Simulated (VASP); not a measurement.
# GW on MgTe: a test of the settings, part 2 of 2

Aim: test the GW correction to the gap of MgTe. The starting structure is a computed structure from the Materials Project. Cell and atoms stay as given.

VASP 6.6.1.

Results so far: G0W0 (response cutoff 100 eV, 4×4×4 mesh) 1.16 eV; G0W0 (response cutoff 160 eV, 4×4×4 mesh) 1.27 eV.

## 4. G0W0 (response cutoff 240 eV, 4×4×4 mesh)

Level of this step: G0W0 on LDA; plane waves and PAW (Te_GW, Mg_GW) (VASP).

It reads the orbitals and their derivatives (WAVECAR and WAVEDER) of a run with the empty bands, which follows a ground-state run; neither is shown.

Contents of INCAR:

```
SYSTEM = MgTe
PREC = Accurate
ENCUT = 300
ISMEAR = 0
SIGMA = 0.01
LREAL = .FALSE.
GGA = CA
NBANDS = 444
ALGO = EVGW0
NELMGW = 1
ENCUTGW = 240
NOMEGA = 40
PRECFOCK = Fast
NBANDSGW = 12
LWAVE = .FALSE.
LCHARG = .FALSE.
```

Contents of POSCAR:

```
MgTe
1.0
    0.0000000000      2.9723952200      2.9723952200
    2.9723952200      0.0000000000      2.9723952200
    2.9723952200      2.9723952200      0.0000000000
Te Mg
1 1
Direct
    0.5000000000      0.5000000000      0.5000000000
    0.0000000000      0.0000000000      0.0000000000
```

Contents of KPOINTS:

```
Automatic mesh
0
Gamma
4 4 4
0 0 0
```

The projector-augmented-wave data sets are Te_GW and Mg_GW (LDA family, release 64).

Run with:

```sh
$ mpirun -np 4 vasp_std
```

The log of the run:

```text
[banner, memory and clock lines left out]
running    4 mpi-ranks, on    1 nodes
[...]
|                                                                             |
|           W    W    AA    RRRRR   N    N  II  N    N   GGGG   !!!           |
|           W    W   A  A   R    R  NN   N  II  NN   N  G    G  !!!           |
|           W    W  A    A  R    R  N N  N  II  N N  N  G       !!!           |
|           W WW W  AAAAAA  RRRRR   N  N N  II  N  N N  G  GGG   !            |
|           WW  WW  A    A  R   R   N   NN  II  N   NN  G    G                |
|           W    W  A    A  R    R  N    N  II  N    N   GGGG   !!!           |
|                                                                             |
|     The default for ENCUTGWSOFT is different in this version of VASP.       |
|     please manually set ENCUTGWSOFT =240 in the INCAR file.                 |
|                                                                             |

 LDA part: xc-table for (Slater(with rela. corr.)+CA(PZ))
[...]
total number of BLAS operations       2404.84 Gflops
NQ=   4    0.2500    0.2500    0.0000,
|.........|.........|.........|.........|.........|.........|.........|.........
 performed       2125000 updates of chi_q(r,r)
 total number of BLAS operations       3435.45 Gflops
NQ=   5    0.5000    0.2500    0.0000,
|.........|.........|.........|.........|.........|.........|.........|.........
 performed       2989000 updates of chi_q(r,r)
 total number of BLAS operations       4817.56 Gflops
NQ=   6   -0.2500    0.2500    0.0000,
|.........|.........|.........|.........|.........|.........|.........|.........
 performed       3747000 updates of chi_q(r,r)
 total number of BLAS operations       5965.14 Gflops
NQ=   7    0.5000    0.5000    0.0000,
|.........|.........|.........|.........|.........|.........|.........|.........
 performed       4206000 updates of chi_q(r,r)
 total number of BLAS operations       6690.14 Gflops
NQ=   8   -0.2500    0.5000    0.2500,
|.........|.........|.........|.........|.........|.........|.........|.........
 performed       4836000 updates of chi_q(r,r)
 total number of BLAS operations       7684.04 Gflops
 resolving degeneracies of screened two electron integrals

 calculate QP shifts <psi_nk| G(iteration)W_0 |psi_nk>: iteration 1
 entering main loop
[key lines of the parts left out:]
E-fermi :   4.5985
```

Run time: 55 s. Hardware: 4 MPI ranks of Intel Xeon 6975P-C (Granite Rapids), shared host; peak memory 1.5 GiB; 3.4 min of CPU time.

OUTCAR, selected parts (step 4):

```text
 QP shifts <psi_nk| G(iteration)W_0 |psi_nk>: iteration 1
 for sc-GW calculations column KS-energies equals QP-energies in previous step
 and V_xc(KS)=  KS-energies - (<T + V_ion + V_H > + <T+V_H+V_ion>^1  + <V_x>^1)
 k-point   1 :       0.0000    0.0000    0.0000
  band No.  KS-energies  QP-energies   sigma(KS)   V_xc(KS)     V^pw_x(r,r')   Z            occupation Imag(sigma)
      1      -7.0038      -7.6707     -11.8389     -10.8497     -17.2013       0.6742       2.0000       0.8007
      2       4.4508       3.7763     -11.8155     -10.9185     -12.6892       0.7520       2.0000      -0.2175
      3       4.4508       3.7763     -11.8155     -10.9185     -12.6892       0.7520       2.0000      -0.2175
      4       4.4508       3.7763     -11.8155     -10.9185     -12.6892       0.7520       2.0000      -0.2175
      5       6.4569       7.0218      -8.5631      -9.2993      -4.6193       0.7673       0.0000      -0.2561
      6      10.4530      10.6365      -8.0377      -8.2798      -3.5395       0.7580       0.0000      -0.2435
      7      10.4530      10.6365      -8.0377      -8.2798      -3.5395       0.7580       0.0000      -0.2435
      8      10.4530      10.6365      -8.0377      -8.2798      -3.5395       0.7580       0.0000      -0.2435
    ...

[... 1 part as in an earlier step ...]

[... 2 further parts left out ...]
[key lines of the parts left out:]
E-fermi :   4.5985
```

G0W0 (response cutoff 240 eV, 4×4×4 mesh): the quasiparticle gap on this mesh is 1.326 eV, +1.031 eV from the LDA gap on the same points, with 444 bands.

## 5. GW0 with iterated eigenvalues (response cutoff 160 eV, 4×4×4 mesh)

It reads the orbitals and their derivatives (WAVECAR and WAVEDER) of a run with the empty bands, which follows a ground-state run; neither is shown.

Changes to INCAR since step 4:

```diff
@@ -7,6 +7,6 @@
 GGA = CA
-NBANDS = 444
+NBANDS = 244
 ALGO = EVGW0
-NELMGW = 1
-ENCUTGW = 240
+NELMGW = 4
+ENCUTGW = 160
 NOMEGA = 40
```

POSCAR is that of step 4.

KPOINTS is that of step 4.

Run with:

```sh
$ mpirun -np 4 vasp_std
```

The log of the run:

```text
[banner, memory and clock lines left out]
running    4 mpi-ranks, on    1 nodes
[...]
[... a notice as in an earlier step ...]

 LDA part: xc-table for (Slater(with rela. corr.)+CA(PZ))
 , standard interpolation
 found WAVECAR, reading the header
 POSCAR, INCAR and KPOINTS ok, starting setup
[...]
reading WAVECAR
 the WAVECAR file was read successfully
 initial charge from wavefunction
 available memory per node:     58.09 GB, setting MAXMEM to     59485

 The Fermi energy was updated, please check that it is located mid-gap
 values below the HOMO (VB) or above the LUMO (CB) will cause erroneous energies
 E-fermi :   4.5985

 calculate exact exchange contribution
 the WAVEDER file was read successfully
 [... a notice as in an earlier step ...]

energies w=
    0.000    0.000    0.334    0.000    0.665    0.000    0.993    0.000
    1.315    0.000    1.631    0.000    1.940    0.000    2.242    0.000
    2.537    0.000    2.826    0.000    3.111    0.000    3.391    0.000
[...]
total number of BLAS operations        401.24 Gflops
NQ=   4    0.2500    0.2500    0.0000,
|.........|.........|.........|.........|.........|.........|.........|.........
 performed       1163000 updates of chi_q(r,r)
 total number of BLAS operations        549.98 Gflops
NQ=   5    0.5000    0.2500    0.0000,
|.........|.........|.........|.........|.........|.........|.........|.........
 performed       1637000 updates of chi_q(r,r)
 total number of BLAS operations        764.88 Gflops
NQ=   6   -0.2500    0.2500    0.0000,
|.........|.........|.........|.........|.........|.........|.........|.........
 performed       2052000 updates of chi_q(r,r)
 total number of BLAS operations        969.41 Gflops
NQ=   7    0.5000    0.5000    0.0000,
|.........|.........|.........|.........|.........|.........|.........|.........
 performed       2303000 updates of chi_q(r,r)
 total number of BLAS operations       1075.93 Gflops
NQ=   8   -0.2500    0.5000    0.2500,
|.........|.........|.........|.........|.........|.........|.........|.........
 performed       2648000 updates of chi_q(r,r)
 total number of BLAS operations       1251.41 Gflops
 resolving degeneracies of screened two electron integrals

 calculate QP shifts <psi_nk| G(iteration)W_0 |psi_nk>: iteration 4
 entering main loop
```

It took 64 s on 4 MPI ranks; peak memory 0.94 GiB; 4 min of CPU time.

OUTCAR, selected parts (step 5):

```text
 QP shifts <psi_nk| G(iteration)W_0 |psi_nk>: iteration 2
 k-point   1 :       0.0000    0.0000    0.0000
  band No. old QP-enery  QP-energies   sigma(KS)   T+V_ion+V_H  V^pw_x(r,r')   Z            occupation Imag(sigma)
      1      -7.5729      -7.7335     -11.6560       3.8459     -17.2013       0.6771       2.0000       0.8590
      2       3.8817       3.7873     -11.6126      15.3694     -12.6892       0.7561       2.0000      -0.0833
      3       3.8817       3.7873     -11.6126      15.3694     -12.6892       0.7561       2.0000      -0.0833
      4       3.8817       3.7873     -11.6126      15.3694     -12.6892       0.7561       2.0000      -0.0833
      5       7.1131       7.1884      -8.5455      15.7562      -4.6193       0.7715       0.0000      -0.2474
      6      10.6852      10.7288      -7.9903      18.7328      -3.5395       0.7613       0.0000      -0.2025
      7      10.6852      10.7288      -7.9903      18.7328      -3.5395       0.7613       0.0000      -0.2025
      8      10.6852      10.7288      -7.9903      18.7328      -3.5395       0.7613       0.0000      -0.2025
    ...

 QP shifts <psi_nk| G(iteration)W_0 |psi_nk>: iteration 3
 k-point   1 :       0.0000    0.0000    0.0000
  band No. old QP-enery  QP-energies   sigma(KS)   T+V_ion+V_H  V^pw_x(r,r')   Z            occupation Imag(sigma)
      1      -7.7335      -7.7769     -11.6434       3.8459     -17.2013       0.6768       2.0000       0.8638
      2       3.7873       3.7700     -11.6049      15.3694     -12.6892       0.7563       2.0000      -0.0837
      3       3.7873       3.7700     -11.6049      15.3694     -12.6892       0.7563       2.0000      -0.0837
      4       3.7873       3.7700     -11.6049      15.3694     -12.6892       0.7563       2.0000      -0.0837
      5       7.1884       7.1973      -8.5562      15.7562      -4.6193       0.7713       0.0000      -0.2467
      6      10.7288      10.7364      -7.9940      18.7328      -3.5395       0.7613       0.0000      -0.2025
      7      10.7288      10.7364      -7.9940      18.7328      -3.5395       0.7613       0.0000      -0.2025
      8      10.7288      10.7364      -7.9940      18.7328      -3.5395       0.7613       0.0000      -0.2025
    ...

 QP shifts <psi_nk| G(iteration)W_0 |psi_nk>: iteration 4
 k-point   1 :       0.0000    0.0000    0.0000
  band No. old QP-enery  QP-energies   sigma(KS)   T+V_ion+V_H  V^pw_x(r,r')   Z            occupation Imag(sigma)
      1      -7.7769      -7.7880     -11.6393       3.8459     -17.2013       0.6770       2.0000       0.8663
      2       3.7700       3.7667     -11.6038      15.3694     -12.6892       0.7541       2.0000      -0.0837
      3       3.7700       3.7667     -11.6038      15.3694     -12.6892       0.7541       2.0000      -0.0837
      4       3.7700       3.7667     -11.6038      15.3694     -12.6892       0.7541       2.0000      -0.0837
      5       7.1973       7.1982      -8.5576      15.7562      -4.6193       0.7713       0.0000      -0.2465
      6      10.7364      10.7377      -7.9948      18.7328      -3.5395       0.7614       0.0000      -0.2025
      7      10.7364      10.7377      -7.9948      18.7328      -3.5395       0.7614       0.0000      -0.2025
      8      10.7364      10.7377      -7.9948      18.7328      -3.5395       0.7614       0.0000      -0.2025
    ...

[... 3 parts as in an earlier step ...]

[... 1 further part left out ...]
[key lines of the parts left out:]
E-fermi :   4.5985
```

GW0 with iterated eigenvalues (response cutoff 160 eV, 4×4×4 mesh): the quasiparticle gap on this mesh is 1.428 eV, +1.133 eV from the LDA gap on the same points, with 244 bands.

## 6. Comparison

```csv
run,LDA gap on the mesh (eV),GW gap (eV),correction (eV),bands
"G0W0 (response cutoff 100 eV, 4×4×4 mesh)",0.295,1.155,0.86,120
"G0W0 (response cutoff 160 eV, 4×4×4 mesh)",0.295,1.27,0.974,244
"G0W0 (response cutoff 240 eV, 4×4×4 mesh)",0.295,1.326,1.031,444
"GW0 with iterated eigenvalues (response cutoff 160 eV, 4×4×4 mesh)",0.295,1.428,1.133,244
```

## 7. Results

```json
{"gap, G0W0 (response cutoff 100 eV, 4×4×4 mesh)": "1.155 eV", "gap, G0W0 (response cutoff 160 eV, 4×4×4 mesh)": "1.270 eV", "gap, G0W0 (response cutoff 240 eV, 4×4×4 mesh)": "1.326 eV", "gap, GW0 with iterated eigenvalues (response cutoff 160 eV, 4×4×4 mesh)": "1.428 eV"}
```

**Reading.** The correction to the LDA gap of MgTe is +0.860 eV at a response cutoff of 100 eV, +0.974 eV at a response cutoff of 160 eV, +1.031 eV at a response cutoff of 240 eV. The number of bands rises with the cutoff. The quasiparticle gap is indirect in all runs, and the LDA gap on the same mesh may lie between other points, in which case the correction mixes two transitions. Iterating the eigenvalues in G raises the gap by +0.159 eV. VASP warns in its log that the frequency grid doesn't suit these quasiparticle energies and asks for more k-points, so these gaps are no firm results. Spin-orbit coupling is left out, which with elements this heavy can change the gap by tenths of an eV or more. From a response cutoff of 160 to 240 eV the correction still moves by +0.057 eV, so cutoff and bands aren't shown to be converged. The LDA gap along the bands, from another run on this structure, is 0.332 eV. On the 4×4×4 mesh it is 0.295 eV, lower, since the two runs differ in mesh, cutoff and data sets. Further runs on this material are not shown.

## Correction: the frequency grid was too coarse

Before these numbers are used, one warning in the log of the run of step 4 needs an answer:

```text
 -----------------------------------------------------------------------------
|                                                                             |
|           W    W    AA    RRRRR   N    N  II  N    N   GGGG   !!!           |
|           W    W   A  A   R    R  NN   N  II  NN   N  G    G  !!!           |
|           W    W  A    A  R    R  N N  N  II  N N  N  G       !!!           |
|           W WW W  AAAAAA  RRRRR   N  N N  II  N  N N  G  GGG   !            |
|           WW  WW  A    A  R   R   N   NN  II  N   NN  G    G                |
|           W    W  A    A  R    R  N    N  II  N    N   GGGG   !!!           |
|                                                                             |
|     Automatic setting of frequency mesh for GW failed. Frequency mesh       |
|     properly not suitable for determining QP energies. Consider             |
|     increasing number of kpoints.                                           |
|                                                                             |
 -----------------------------------------------------------------------------
```

The input set NOMEGA = 40 and nothing else about the grid, which reaches 264 eV with a spacing of 0.95 eV near 10 eV. Its first step, 0.30 eV, is too large beside a starting gap of 0.30 eV. The warning suggests more k points, but the grid itself can be refined on the same mesh. A coarse grid also brings a wide broadening, because the default CSHIFT goes as OMEGAMAX/NOMEGA, and that shifts the quasiparticle levels.

The rerun takes more frequencies, sets the end of the grid's dense part (OMEGAMAX), and fixes CSHIFT so that grid and broadening can be tested one at a time. After a fresh ground state and empty bands, the GW step runs with these changes:

```diff
-NOMEGA = 40
+NOMEGA = 384
+MAXMEM = 1400
+OMEGAMAX = 30
+CSHIFT = 0.2
```

MAXMEM only caps each rank's memory. Started by `mpirun -np 12 vasp_std`, it gives these band edges in OUTCAR:

```text
 k-point   1 :       0.0000    0.0000    0.0000
  band No.  KS-energies  QP-energies   sigma(KS)   V_xc(KS)     V^pw_x(r,r')   Z            occupation Imag(sigma)
    ...
      4       4.4508       3.8614     -11.6937     -10.9186     -12.6892       0.7605       2.0000       0.0209
    ...
 k-point   7 :       0.5000    0.5000    0.0000
  band No.  KS-energies  QP-energies   sigma(KS)   V_xc(KS)     V^pw_x(r,r')   Z            occupation Imag(sigma)
    ...
      5       4.7463       5.1351      -7.8798      -8.3837      -4.5981       0.7718       0.0000      -0.0454
```

The series that tests it:

| run | NOMEGA | OMEGAMAX (eV) | CSHIFT (eV) | spacing near 10 eV (eV) | grid warning | gap (eV) | wall time |
| --- | --- | --- | --- | --- | --- | --- | --- |
| first run | 40 | default | default | 0.95 | yes | 1.326 | 55 s |
| the same again | 40 | default | default | 0.95 | yes | 1.326 | 70 s |
| test | 192 | 30 | 0.4 | 0.12 | yes | 1.294 | 2.4 min |
| test | 192 | 30 | 0.2 | 0.12 | yes | 1.284 | 2.4 min |
| rerun | 384 | 30 | 0.2 | 0.11 | no | 1.274 | 4.1 min |

Doubling the grid from 192 to 384 points moves the gap by 10 meV, and the warning is gone. By the logs the larger grid is hardly any finer near 10 eV, so it doesn't test the spacing there. Halving the broadening from 0.4 to 0.2 eV moves it by 10 meV. Apart from that spacing, that leaves about 0.02 eV of doubt from the frequency integration. The first run was on 4 MPI ranks of Intel Xeon 6975P-C (Granite Rapids), shared host. The new runs used another build of VASP 6.6.1, on 12 MPI ranks of AMD EPYC (Zen 3) in a virtual machine, shared host.

Each of these GW runs was repeated in this way:

| run | first gap (eV) | rerun (eV) | change (eV) | direct gap (eV) | NOMEGA | last doubling (eV) | wall time, on various hosts |
| --- | --- | --- | --- | --- | --- | --- | --- |
| G0W0 on LDA, 120 bands, ENCUTGW 100 eV | 1.155 | 1.125 | -0.030 | 3.092 → 3.046 | 40 → 384 | -0.003 | 6.8 s (4 ranks) → 30 s (4 ranks) |
| G0W0 on LDA, 244 bands, ENCUTGW 160 eV | 1.270 | 1.248 | -0.021 | 3.165 → 3.125 | 40 → 384 | +0.013 | 17 s (4 ranks) → 69 s (4 ranks) |
| evGW0 on LDA, 244 bands, ENCUTGW 160 eV (step 5) | 1.428 | 1.394 | -0.035 | 3.352 → 3.296 | 40 → 384 | +0.008 | 64 s (4 ranks) → 3.3 min (8 ranks) |
| G0W0 on LDA, 444 bands, ENCUTGW 240 eV (step 4) | 1.326 | 1.274 | -0.052 | 3.194 → 3.139 | 40 → 384 | -0.010 | 55 s (4 ranks) → 4.1 min (12 ranks) |

The coarse grids put every gap too high, by 0.02 to 0.05 eV. The reruns' values replace them. The error isn't the same in every run: differences between these gaps change by up to 0.03 eV, so comparisons between the runs should be read from the reruns too. Any other number above that rests on the quasiparticle levels is still that of the coarse grid. Convergence in the bands, the response cutoff and the k mesh is a separate matter, which this test doesn't settle.

[Lines on the potential files, build, host, timing and source positions are cut from VASP's logs without a mark.]

[Logs are printed without paths, hosts, clocks, repeated set-up lines and the standing remarks that a program may print on its own settings, such as how far it seeks lower states.]

[Hosts, paths, dates, database ids (printed as entryN), source tags and the programs' standing remarks are cut or masked in the printed files.]
